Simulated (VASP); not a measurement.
# Calculated records

### KTaO3 (001), KO below and TaO2 above, 4 units in VASP

The cell holds 20 atoms: 4 K, 12 O and 4 Ta. Its edges and angles: a = 3.990 Å, b = 3.990 Å, c = 31.965 Å, α = 90.0°, β = 90.0°, γ = 90.0°. It derives from KTaO3 (perovskite KTaO3). Vacuum lies along c.

```
method                                           : PBE; plane waves and PAW (K_pv, O, Ta) (and 1 further level or step)
program                                          : VASP 6.6.1
settings of one run                              : PAW datasets (K_pv, O, Ta), PAW release PBE 64, 8×8×1 k-mesh, ENCUT 400 eV, ISMEAR -1, SIGMA 0.03 eV
notes                                            : Values taken over the cell’s volume include its vacuum. Semilocal band edges put the ionisation potential too low and the gap too small. Spin-orbit coupling is left out, which matters for the heavy elements here. The cell in the plane was kept as given and was not relaxed here.
ionisation potential of the clean slab           : 5.55 eV
polarisability per area of the slab or monolayer : 1.04 Å
```

The ionisation potential is 5.55 eV at the upper face and 3.63 eV at the lower. The atom that ends on top (O) moved outwards by 0.50 Å, counted from the mean of all atoms.

Measured cost of this study's runs, whether or not they are used above (VASP, PBE, KTaO3, 20 atoms, k-mesh 8×8×1, cutoff 400 eV), all on 4 MPI ranks of Intel Xeon Platinum 8488C (Sapphire Rapids), shared host:

| run | runs | wall time |
| --- | --- | --- |
| relaxation of atoms | 1 | 12 min |
| SCF and DOS | 1 | 98 s |
| SCF | 2 | 73 to 79 s each |

Unfinished runs aren't counted, among them the first leg of a relaxation that had to be continued: 44 min for KTaO3.

[Lines on the potential files, build, host, timing and source positions are cut from VASP's logs without a mark.]

[Logs are printed without paths, hosts, clocks, repeated set-up lines and the standing remarks that a program may print on its own settings, such as how far it seeks lower states.]

[Hosts, paths, dates, database ids (printed as entryN), source tags and the programs' standing remarks are cut or masked in the printed files.]

[Runs that stopped without an error message from VASP are left out.]

[In band tables of VASP the shares of atoms and orbitals are scaled to a sum of 1 inside the atoms' spheres.]
